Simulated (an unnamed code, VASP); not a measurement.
# Cross-check of SnSe2 between VASP and the unnamed code, part 2 of 2

One calculation is typed for both programs; each brings its own data sets. How far apart do they land? The cell is taken from a series of runs on this material, whose earlier steps may have relaxed, scaled, displaced or heated it; both programs get it as it stands.

VASP 6.6.1 and the unnamed code.

So far: Set-up; VASP: zone-centre phonons, PBE, pair 1.

## (3) the unnamed code: zone-centre phonons, PBE, pair 1

Level of this step: the unnamed code beside VASP: Kohn-Sham DFT, plane waves, PBE (unnamed code).

The unnamed code runs on its PAW soft_1 files.

The same cell, functional, mesh and smearing now go to the unnamed code, which takes its cutoff from its data sets.

Input file input.yaml:

```yaml
crystal:
  lattice:
    - [3.794194891, 0.0, 0.0]
    - [-1.8970974455, 3.4501626206, 0.0]
    - [0.0, 0.0, 30.46]
  atoms:
    - { symbol: Sn, position: [0.3336088249, 0.6672176498, 0.3282994091] }
    - { symbol: Se, position: [0.6665289209, 0.3330578417, 0.3847429996] }
    - { symbol: Se, position: [0.6665289209, 0.3330578417, 0.2718558186] }
  periodic: [true, true, false]
kpoints:
  mp_grid: { grid: [12, 12, 1] }
hamiltonian:
  xc: pbe
  pseudopotentials: { kind: paw, paw: { folder: soft_1 } }
scf:
  occupations: { method: gaussian, width: 0.1 }
output:
  eigenvalues: true
phonons:
  method: dfpt
```

Started as:

```
$ dft run input.yaml --threads 4 --pin off --max-ram 16384MiB --backend cpu --events-out ev --progress --plain --runs-dir out
```

Numbers of over 12 decimals in the logs are rounded to 6 here.

Log:

```text
Warning: crystal.symmetry: narrowed to the stabiliser of the run's FFT grids — unitary ops 4 → 2. A phonons.method: dfpt run fills in the rows of the dynamical matrix that it does not solve by its symmetry operations, which is exact only for operations that map its FFT grids onto themselves: filled in by any other, the frequencies could depend on the order in which like atoms are typed, or, by more than the grids' own error, on where the crystal sits among the grids' points. Excluded: 2 operations. The run can therefore solve more perturbations, solve them on more k-points, or both, and cost more. [rest of the remark cut]
Engine: dft, aarch64-unknown-linux-gnu
Pseudopotentials: kind: paw
Pseudopotential: Sn, paw, valence charge 14, recommended cutoff 420 eV (normal), soft_1/Sn.paw
Pseudopotential: Se, paw, valence charge 16, recommended cutoff 420 eV (normal), soft_1/Se.paw
Functional definition: PBE
  parameter kappa = 0.804
  parameter beta = 0.066725
  exchange = pbe_x(kappa = kappa, mu = beta*pi^2/3)
  correlation = pbe_c(beta = beta)
Crystal: 3 atoms, lattice volume = 398.739 Å³
Basis set: ecut = 420 eV, 7825 PW (Γ), exchange–correlation on 54×54×432 points (8 copies of the dense FFT grid, shifted against one another)
Bands: 28, of which v1, the nominal top of the filled ones, is band 23 counted from 1 (22 counted from 0)
Symmetry: 4 space group operations
k-points: 43 of 144 (irreducible under 2 space group operations, time reversal used)
Non-local potential: Sn, projectors of the file, l = 0: 2, l = 1: 2, l = 2: 2, l = 3: 1
Non-local potential: Se, projectors of the file, l = 0: 2, l = 1: 2, l = 2: 3, l = 3: 1
PAW form: soft (Blöchl's): semilocal exchange-correlation on the pseudo side does not see the compensation charge
PAW one-centre angular grid: Sn, 590 points (default); XC on 64 Gauss nodes
PAW one-centre angular grid: Se, 590 points (default); XC on 64 Gauss nodes
Initial density: superposition of atomic densities (neutral atoms: chi_scale 0, normalization atom)
Initial wavefunctions: pseudopotential atomic-orbital guess
Functional: x = pbe(κ = 0.804, μ = 0.219515), c = pbe(β = 0.066725)
SCF iter   1: F=—  HF=-16963.023019 eV  |F-HF|=—  |Δ(HF+E_count)|=         —  Δρ=1.36e-2  dr2=1.44e0  ethr=3.10e-3  ⟨swp⟩=14.4  Hψ=7910  notcnv=0
preconditioner: auto → Resta (q_TF=auto, 1.904 Å⁻¹)  ε∞=1.6  [insulator: Δε(μ)=0.258 eV  Ē_g=9.333 eV  σ=0.100 eV  W_gap=0.93  n_scr=40 (ndim 8)  ℏωp=7.4 eV  f_vac=0.763  D(μ)=0.05/eV (n_scr^D=0)  ε∞_Penn≈1.6  vacuum switching on, ρ_ref=6.3e-3 e/Å³]
SCF iter   2: F=—  HF=-16962.674797 eV  |F-HF|=—  |Δ(HF+E_count)|=   3.48e-1  Δρ=5.91e-3  dr2=2.20e-1  ethr=3.10e-3  ⟨swp⟩=4.6  Hψ=2640  notcnv=0  defer=36
preconditioner: auto → LDOS  [insulator: Δε(μ)=0.101 eV  Ē_g=9.058 eV  σ=0.100 eV  W_gap=0.51  n_scr=40 (ndim 8)  ℏωp=7.4 eV  f_vac=0.765  D(μ)=0.75/eV (n_scr^D=4)  ε∞_Penn≈1.7  β→1.0]
SCF iter   3: F=—  HF=-16962.646776 eV  |F-HF|=—  |Δ(HF+E_count)|=   2.80e-2  Δρ=2.40e-3  dr2=7.06e-2  ethr=4.78e-4  ⟨swp⟩=4.2  Hψ=3017  notcnv=0  defer=33
SCF iter   4: F=—  HF=-16962.633593 eV  |F-HF|=—  |Δ(HF+E_count)|=   1.32e-2  Δρ=6.35e-4  dr2=2.64e-3  ethr=1.54e-4  ⟨swp⟩=2.4  Hψ=1753  notcnv=0  defer=32
SCF iter   5: F=—  HF=-16962.632914 eV  |F-HF|=—  |Δ(HF+E_count)|=   6.79e-4  Δρ=1.49e-4  dr2=7.90e-5  ethr=5.74e-6  ⟨swp⟩=4.0  Hψ=2995  notcnv=0  defer=32
SCF iter   6: F=—  HF=-16962.632954 eV  |F-HF|=—  |Δ(HF+E_count)|=   4.02e-5  Δρ=5.12e-5  dr2=6.14e-6  ethr=1.72e-7  ⟨swp⟩=2.2  Hψ=2217  notcnv=0  defer=32
SCF iter   7: F=—  HF=-16962.632966 eV  |F-HF|=—  |Δ(HF+E_count)|=   1.21e-5  Δρ=9.08e-6  dr2=2.99e-7  ethr=1.33e-8  ⟨swp⟩=4.0  Hψ=2185  notcnv=0  defer=32
SCF iter   8: F=—  HF=-16962.633006 eV  |F-HF|=—  |Δ(HF+E_count)|=   4.02e-5  Δρ=1.78e-6  dr2=1.35e-8  ethr=6.50e-10  ⟨swp⟩=3.4  Hψ=2679  notcnv=0  defer=32
SCF iter   9: F=—  HF=-16962.633006 eV  |F-HF|=—  |Δ(HF+E_count)|=   2.22e-8  Δρ=4.62e-7  dr2=9.59e-10  ethr=2.94e-11  ⟨swp⟩=3.7  Hψ=2419  notcnv=0  defer=32
SCF iter  10: F=—  HF=-16962.633006 eV  |F-HF|=—  |Δ(HF+E_count)|=   1.86e-9  Δρ=1.34e-7  dr2=8.15e-11  ethr=2.09e-12  ⟨swp⟩=3.9  Hψ=2717  notcnv=0  defer=32
SCF iter  11: F=-16962.633006 eV  HF=-16962.633006 eV  |F-HF|=1.38e-10  |Δ(HF+E_count)|=  1.67e-10  Δρ=3.01e-8  dr2=4.61e-12  ethr=1.00e-12  ⟨swp⟩=19.3  Hψ=8611  notcnv=0
SCF 1 converged in 11 iterations: F = -16962.633006 eV  dr2 = 4.61e-12
  greatest PAW one-centre occupation: 1.000 electrons in one spin orbital (limit 2), on the Se atom at site 2 (counted from 0), in its partial waves of l = 2
DFPT response loops at Γ: preconditioner auto → none (partly filled bands, converged f_vac=0.767); β = 0.50; Broyden in place of MSR1
SCF converged after 11 iterations
Free energy (F): -16962.633006 eV
Harris-Foulkes:  -16962.633006 eV  (|F-HF|=1.38e-10)
Internal energy: -16962.629864 eV  (E = F + TS)
E sigma→0 (E₀):  -16962.631435 eV
Entropy (-TS):   -0.003142 eV (-1.047 meV/atom)
Fermi energy:    -5.779966 eV
--- Per-component energies (eV) ---
  E_band       = -1505.599646
  E_kinetic    = 386.258785
  E_local      = -92509.701686  (includes V_loc(G=0)·N_el)
  E_nonlocal   = -563.589313
  E_hartree    = 46071.011352
  E_xc         = -293.466453
  E_vxc        = -257.571192  (∫ρ·V_xc dr)
  E_paw        = -8631.512731  (= ΣΔE_a)
  E_vpaw       = -703.018397  (= ΣTr[D̂ρ^β])
  E_aug_tail   = -0.000432  (compensation charges beyond the density's cutoff)
  E_ewald      = 38578.370614
  E_smearing   = -0.003142  (= −TS)
  E_closure    = 0.000000  (closes the sum)
  Σ components = -16962.633006   (vs F -16962.633006, Δ=0.00e0)
--- Band table (eV; the first three rows and the last of 43) ---
  k-point 0: bands = [... 19 lower, -6.7981, -6.5544, -5.9588, -5.7368, -5.5190, -2.4903, -2.0865, -1.6651, ... 1 higher]
  k-point 1: bands = [... 19 lower, -7.2527, -6.6585, -6.2870, -5.7765, -5.0467, -2.2963, -2.1146, -1.5383, ... 1 higher]
  k-point 2: bands = [... 19 lower, -7.5232, -6.9158, -6.6867, -5.8811, -4.6224, -2.6200, -1.4342 (-1.4342°), -1.2491, ... 1 higher]
  k-point 42: bands = [... 19 lower, -9.1663, -8.9631, -7.3421, -6.0872, -4.9722, -2.8538, -1.2847, -0.6598, ... 1 higher]
  ° read free of the cell's end (the report's vacuum.weakly_bound_levels)
--- Phonons (Γ-DFPT): 9 representative perturbations + reference, on 43 of 144 k-points (Σ response iterations 36) ---
  ASR residual: 1.072e-4 → 0.000e0 eV/Å²; symmetrization residual: 2.451e-5 eV/Å²
  The last average, over the group as it would stand without the narrowing to the FFT grids, took up to 1.446e-5 eV/Å² of the zone centre's force constants
  ASR residual per site (eV/Å²): 1.07e-4 3.25e-5 1.73e-5
  Γ frequencies (cm⁻¹): -96.74 -88.26 0.00 0.00 0.00 113.79 125.82 198.36 214.07
  non-analytic LO–TO correction: not included (Born effective charges unavailable; polar crystals: no LO–TO splitting at Γ)
```

Wall time 2.6 min (4 threads of Arm Neoverse V1, shared host); peak memory 1.9 GiB.

Reading the cycles: dr2 is the Hartree energy of the density residual (eV), the measure of convergence; HF is the Harris–Foulkes estimate of the energy, which meets the free energy F at convergence.

## (4) Side by side

Known differences besides the potentials themselves: the unnamed code cuts the interaction across the vacuum, VASP repeats the sheet with a dipole correction (LDIPOL); the data sets hold 46 valence electrons in the unnamed code (on its PAW soft_1 files) and 26 in VASP; the cutoff is 420 eV in the unnamed code and 500 eV in VASP. Total energies have different zeros and are not compared.

The two programs side by side:

| quantity | unnamed code | VASP | difference |
| --- | --- | --- | --- |
| frequency 3 of the sorted lists (cm⁻¹) | 0.0 | -46.0 | +46.0 |

That frequency is where the two lists differ most. Here are all the zone-centre modes by rising frequency (cm⁻¹; imaginary ones negative). Three are rigid translations and should lie at zero:

| program | modes |
| --- | --- |
| unnamed code | -96.7, -88.3, 0.0, 0.0, 0.0, 113.8, 125.8, 198.4, 214.1 |
| VASP | -96.8, -88.5, -46.0, -0.4, -0.1, 113.7, 126.0, 198.8, 209.7 |

Not compared: the zone-centre modes one by one (VASP has an acoustic mode far from zero). Where the cell holds vacuum, a pressure given here is an average over it and none of the material.

## (5) the unnamed code: zone-centre phonons, PBE, pair 2

Second derivatives magnify differences that forces hide, and they need a tight electronic threshold.

The cell is taken from a series of runs on this material, whose earlier steps may have relaxed, scaled, displaced or heated it; both programs get it as it stands.

input.yaml, the sections that differ from step 3:

```yaml
crystal:
  lattice:
    - [3.9080207378, 0.0, 0.0]
    - [-1.9540103689, 3.3844452374, 0.0]
    - [0.0, 0.0, 30.46]
  atoms:
    - { symbol: Sn, position: [0.3333333333, 0.6666666667, 0.3282994091] }
    - { symbol: Se, position: [0.6666666667, 0.3333333333, 0.384629648] }
    - { symbol: Se, position: [0.6666666667, 0.3333333333, 0.2719691701] }
  periodic: [true, true, false]
# kpoints, hamiltonian, scf, output, phonons: as in step 3
```

Log:

```text
[...]
Crystal: 3 atoms, lattice volume = 402.879 Å³
Basis set: ecut = 420 eV, 7949 PW (Γ), exchange–correlation on 54×54×432 points (8 copies of the dense FFT grid, shifted against one another)
Bands: 28, of which v1, the nominal top of the filled ones, is band 23 counted from 1 (22 counted from 0)
Symmetry: 12 space group operations
[...]
k-point 42: bands = [... 19 lower, -9.0794, -8.9820, -7.3665, -6.1010, -4.9024, -2.8218, -1.0903, -0.5302, ... 1 higher]
  ° read free of the cell's end (the report's vacuum.weakly_bound_levels)
[...]
ASR residual: 1.155e-4 → 0.000e0 eV/Å²; symmetrization residual: 1.760e-5 eV/Å²
[...]
ASR residual per site (eV/Å²): 1.16e-4 6.42e-5 3.63e-5
  Γ frequencies (cm⁻¹): -96.37 -96.37 0.00 0.00 0.00 119.02 119.02 198.44 216.98
[...]
[key lines of the parts left out:]
SCF converged after 10 iterations
Free energy (F): -16962.636756 eV
Fermi energy:    -5.816574 eV
```

The job ended after 1.8 min (4 threads of Arm Neoverse V1, shared host; peak memory 1.9 GiB).

## (6) VASP: zone-centre phonons, PBE, pair 2

The same cell, functional, mesh and smearing now go to VASP, with its own data sets.

Input file INCAR:

```
SYSTEM = SnSe2
PREC = Accurate
ENCUT = 500
EDIFF = 1E-08
NELM = 120
ISMEAR = 0
SIGMA = 0.1
LREAL = .FALSE.
ALGO = Normal
GGA = PE
NBANDS = 19
LORBIT = 11
LWAVE = .FALSE.
LCHARG = .FALSE.
ISIF = 2
LDIPOL = .TRUE.
IDIPOL = 3
DIPOL = 0.5 0.5 0.328
LVHAR = .TRUE.
IBRION = 8
LASPH = .TRUE.
GGA_COMPAT = .FALSE.
EFERMI = MIDGAP
NELMDL = -8
KPAR = 2
```

Input file POSCAR:

```
SnSe2
1.0
    3.9080207378      0.0000000000      0.0000000000
   -1.9540103689      3.3844452374      0.0000000000
    0.0000000000      0.0000000000     30.4600000000
Sn Se
1 2
Direct
    0.3333333333      0.6666666667      0.3282994091
    0.6666666666      0.3333333334      0.3846296481
    0.6666666666      0.3333333334      0.2719691702
```

Input file KPOINTS:

```
Automatic mesh
0
Gamma
12 12 1
0 0 0
```

PAW data sets: Sn_d and Se (PBE family, release 64).

Started as:

```
$ mpirun -np 2 vasp_std
```

Log:

```text
[... set-up lines as in an earlier step ...]
 entering main loop
       N       E                     dE             d eps       ncg     rms          rms(c)
DAV:   1     0.172343582083E+03    0.17234E+03   -0.10036E+04   874   0.977E+02
DAV:   2     0.101787843161E+02   -0.16216E+03   -0.15906E+03  1013   0.208E+02
DAV:   3    -0.107122837236E+02   -0.20891E+02   -0.20744E+02   885   0.854E+01
DAV:   4    -0.113918201763E+02   -0.67954E+00   -0.67793E+00   924   0.186E+01
[...]
DAV:  24    -0.110195949652E+02   -0.39205E-07    0.16133E-09   699   0.638E-05    0.140E-05
DAV:  25    -0.110195949892E+02   -0.24090E-07    0.16328E-09   701   0.527E-05    0.504E-06
DAV:  26    -0.110195949941E+02   -0.48317E-08    0.19095E-09   624   0.269E-05
   1 F= -.11019595E+02 E0= -.11018364E+02  d E =-.246125E-02
 Linear response reoptimize wavefunctions to high precision
DAV:   1    -0.110195949955E+02   -0.13774E-08    0.19592E-09   679   0.165E-05
DAV:   2    -0.110195949954E+02    0.87311E-10    0.19616E-09   487   0.952E-06
[...]
RMM:  11    -0.796911511198E-01   -0.12191E-06   -0.66851E-08  6005   0.237E-05    0.624E-06
RMM:  12    -0.796911888596E-01   -0.37740E-07    0.19066E-09  5499   0.126E-05    0.192E-06
RMM:  13    -0.796911857150E-01    0.31446E-08   -0.46247E-09  5677   0.390E-06    0.795E-07
 first order change of Fermi-energy  -0.26100E-04
 force on displaced ion       2 direction 1 :   0.476  -0.000  -0.000
 Linear response progress:
  Degree of freedom:   4/  4
       N       E                     dE             d eps       ncg     rms          rms(c)
RMM:   1    -0.127822248933E+00   -0.12782E+00    0.11707E-02  1713   0.162E+00
RMM:   2    -0.108725988224E+00    0.19096E-01   -0.10244E-02  1422   0.512E-01    0.198E-01
RMM:   3    -0.107111931786E+00    0.16141E-02   -0.75610E-03  1348   0.294E-01    0.169E-01
RMM:   4    -0.105507050266E+00    0.16049E-02   -0.98163E-04  1297   0.131E-01    0.424E-02
[...]
RMM:  17    -0.105850048595E+00    0.30785E-06   -0.23922E-08  1478   0.449E-05    0.485E-06
RMM:  18    -0.105849901647E+00    0.14695E-06    0.16458E-08  1377   0.275E-05    0.252E-06
RMM:  19    -0.105849910024E+00   -0.83774E-08   -0.88306E-09  1402   0.133E-05    0.162E-06
 first order change of Fermi-energy   0.30661E+00
 force on displaced ion       2 direction 3 :  -0.000   0.000  -9.825
 Linear response finished
```

Hardware: 2 MPI ranks of AMD EPYC 9R45 (Zen 5), shared host.

From OUTCAR (step 6):

```text
  Total       -1.9398069     -1.9398069      0.0310301      0.0000000      0.0000000      0.0000000
  in kB       -7.7142700     -7.7142700      0.1234013      0.0000000      0.0000000      0.0000000
  external PRESSURE =      -5.1017129 kB  Pullay stress =       0.0000000 kB

 POSITION                                       TOTAL-FORCE (eV/Angst)
 -----------------------------------------------------------------------------------
     -0.00000      2.25630     10.00000        -0.000000      0.000000     -0.000000
      1.95401      1.12815     11.71582        -0.000000     -0.000000      0.012734
      1.95401      1.12815      8.28418         0.000000     -0.000000     -0.012734
 -----------------------------------------------------------------------------------
    total drift:                                0.000000     -0.000000      0.000088

[... 2 further parts left out ...]
```

The gap is read on the k-mesh alone, so it is an upper bound where the band edges lie off the mesh. The gap is under twice the smearing width, so the edge states are partly filled and the run can't tell a small gap from a semimetal.

## (7) Comparison

What differs besides the data sets and the points named for the pairs above, as far as they apply: the data sets hold 46 valence electrons in the unnamed code (on its PAW soft_1 files) and 26 in VASP. Total energies have different zeros and are not compared.

Both answers:

| quantity | unnamed code | VASP | difference |
| --- | --- | --- | --- |
| frequency 3 of the sorted lists (cm⁻¹) | 0.0 | -45.4 | +45.4 |

That frequency is where the two lists differ most. Here are all the zone-centre modes by rising frequency (cm⁻¹; imaginary ones negative). Three are rigid translations and should lie at zero:

| program | modes |
| --- | --- |
| unnamed code | -96.4, -96.4, 0.0, 0.0, 0.0, 119.0, 119.0, 198.4, 217.0 |
| VASP | -96.8, -96.8, -45.4, -0.7, -0.7, 119.9, 119.9, 198.9, 212.9 |

Not compared: the zone-centre modes one by one (VASP has an acoustic mode far from zero). Where the cell holds vacuum, a pressure given here is an average over it and none of the material.

## (8) What came out

- difference in frequency 3 of the sorted lists (zone-centre phonons, PBE, pair 1): 46 cm⁻¹
- difference in frequency 3 of the sorted lists (zone-centre phonons, PBE, pair 2): 45 cm⁻¹

What this shows: The difference in frequency 3 of the sorted lists is 46 cm⁻¹ (zone-centre phonons, PBE, pair 1). The data sets hold unlike numbers of valence electrons (46 in the unnamed code and 26 in VASP), so part of the differences may come from the potentials. What causes the difference of the zone-centre phonons, PBE, pair 1 pair stays open here. What causes the difference of the zone-centre phonons, PBE, pair 2 pair stays open here. 1 further pair of this series is not shown here. How closely two codes agree says nothing of how well the functional describes the real material.

## Rerun: the dipole correction in a response run

The input of VASP's phonon run in step 6 combines linear response (IBRION = 8) with the dipole correction (LDIPOL). VASP doesn't warn of that, but in this version the combination can spoil the modes that move atoms along the normal. The modes show it: a free slab can be moved in any direction at no cost, so three of them must be zero, yet only two lie within 10 cm⁻¹ of zero.

The rerun leaves the dipole correction out. Changes to INCAR:

```diff
-LDIPOL = .TRUE.
-IDIPOL = 3
-DIPOL = 0.5 0.5 0.328
-LVHAR = .TRUE.
-KPAR = 2
+KPAR = 4
```

KPAR shares the k points among the ranks. The runs of the test:

| run | LDIPOL |
| --- | --- |
| first run | on |
| rerun | off |
| finite displacements | on |

The modes in cm⁻¹, with imaginary ones negative and each column sorted, so that a row need not be the same vibration throughout:

| no. | first run | rerun | finite displacements | unnamed code, unchanged |
| --- | --- | --- | --- | --- |
| 1 | -96.8 | -96.8 | -96.8 | -96.4 |
| 2 | -96.8 | -96.8 | -96.8 | -96.4 |
| 3 | -45.4 | -0.7 | -0.5 | 0.0 |
| 4 | -0.7 | -0.7 | -0.5 | 0.0 |
| 5 | -0.7 | -0.2 | -0.1 | 0.0 |
| 6 | 119.9 | 119.9 | 119.8 | 119.0 |
| 7 | 119.9 | 119.9 | 119.8 | 119.0 |
| 8 | 198.9 | 198.7 | 198.7 | 198.4 |
| 9 | 212.9 | 217.7 | 217.8 | 217.0 |

Finite displacements (IBRION = 6) are an independent check, and do work with the dipole correction. Row by row, the rerun and that check differ by at most 0.2 cm⁻¹. The first run was on 2 MPI ranks of AMD EPYC 9R45 (Zen 5), shared host. The new runs used another build of VASP 6.6.1, on 4 MPI ranks of AMD EPYC (Zen 4) in a virtual machine, shared host.

Other runs of this study shared this setting, and were rerun too (modes are numbered from the lowest):

| run | quantity | first | rerun |
| --- | --- | --- | --- |
| PBE phonon run, first cell vector 3.794 Å | mode 3 (cm⁻¹) | -46.0 | -0.4 |
|  | mode 9 (cm⁻¹) | 209.7 | 214.4 |

Row by row, the first run and the rerun differ most at no. 3 (-45.4 against -0.7 cm⁻¹). Row by row, the rerun and the unnamed code differ by at most 0.9 cm⁻¹. These values supersede the first ones. Other numbers and conclusions above still rest on the first settings, and may be off too.

[Lines on the potential files, build, host, timing and source positions are cut from VASP's logs without a mark.]

[Logs are printed without paths, hosts, clocks, repeated set-up lines and the standing remarks that a program may print on its own settings, such as how far it seeks lower states.]

[Hosts, paths, dates, database ids (printed as entryN), source tags and the programs' standing remarks are cut or masked in the printed files.]

[VASP runs that did not converge can be left out without a line of their own.]
